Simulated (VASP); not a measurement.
A run of VASP 6.6.1 is set up as follows.

POSCAR

```
ZrO2
1.0
    0.0000000000      2.5450727058      2.5450727058
    2.5450727058      0.0000000000      2.5450727058
    2.5450727058      2.5450727058      0.0000000000
Zr O
1 2
Direct
    0.0000000000      0.0000000000      0.0000000000
    0.7500000000      0.7500000000      0.7500000000
    0.2500000000      0.2500000000      0.2500000000
```

Contents of INCAR.step1:

```
PREC = Accurate
ENCUT = 500
EDIFF = 1E-8
ISMEAR = 0
SIGMA = 0.01
LREAL = False
LASPH = True
NELM = 100
ALGO = Normal
LWAVE = True
LCHARG = False
GGA = PE
```

The input INCAR.step2:

```
PREC = Accurate
ENCUT = 500
EDIFF = 1E-8
ISMEAR = 0
SIGMA = 0.01
LREAL = False
LASPH = True
NELM = 1
ALGO = Exact
LWAVE = True
LCHARG = False
GGA = PE
NBANDS = 215
LOPTICS = True
ISTART = 1
```

Contents of INCAR.step3:

```
PREC = Accurate
ENCUT = 500
EDIFF = 1E-8
ISMEAR = 0
SIGMA = 0.01
LREAL = False
LASPH = True
ALGO = EVGW
LWAVE = False
LCHARG = False
GGA = PE
NELMGW = 4
NBANDS = 215
ENCUTGW = 150
NOMEGA = 48
PRECFOCK = Fast
ISTART = 1
NBANDSGW = 20
```

File KPOINTS:

```
regular mesh
0
Gamma
  4 4 4
```

Potentials or basis: VASP PAW PBE potentials, release 64 (Zr_sv_GW, O_GW).

Run with:

```bash
$ cat potpaw_PBE.64/Zr_sv_GW/POTCAR potpaw_PBE.64/O_GW/POTCAR > POTCAR
$ cp INCAR.step1 INCAR
$ mpirun -np 1 vasp_std > vasp.out
$ cp INCAR.step2 INCAR
$ mpirun -np 1 vasp_std > vasp.out
$ cp INCAR.step3 INCAR
$ mpirun -np 1 vasp_std > vasp.out
```

Predict the quasiparticle gap.

5.52 eV.

What does it give for the least direct quasiparticle gap?

5.88 eV.

What does it give for the band gap on the k mesh, mean-field level?

3.36 eV, indirect (least direct gap 3.80 eV).

Quasiparticle gap after each update of the energies (eV): 4.75, 5.28, 5.46, 5.52

Caveat: the k mesh is coarse (spacing up to 0.53 Å⁻¹), so the values aren't converged; screening cutoff and mesh are small and nothing is extrapolated, so the quasiparticle values aren't converged. A k mesh can miss the band edges.

Refining the calculation:

There is a fault in the input of the VASP run above. The frequency grid, with NOMEGA = 48 and OMEGAMAX left to VASP, is too coarse. By default VASP stretches the grid to reach the deepest valence level, and Zr_sv_GW holds deep semicore states, so few points are left for the transitions near the gap.

So the calculation was run again with these lines in the INCAR, all else as before:

```
NOMEGA = 96
OMEGAMAX = 30
```

A third run, with NOMEGA = 192, tests whether that is enough.

|  | first run | second run | third run |
| --- | --- | --- | --- |
| quasiparticle gap (eV) | 5.52 | 5.45 | 5.44 |
| least direct quasiparticle gap (eV) | 5.88 | 5.82 | 5.81 |

The coarse grid made the gap 0.07 eV wider than the second run's. Refining further moves it by only 0.01 eV, so about 5.44 eV is the value to keep from these settings. The k mesh, the bands and the response cutoff are unchanged, so this says nothing about their convergence.

All runs used VASP 6.6.1, the later ones in a build with local bug fixes that don't change this comparison. The second took 25 min on one core of an Intel Xeon Platinum 8375C, on a shared host.
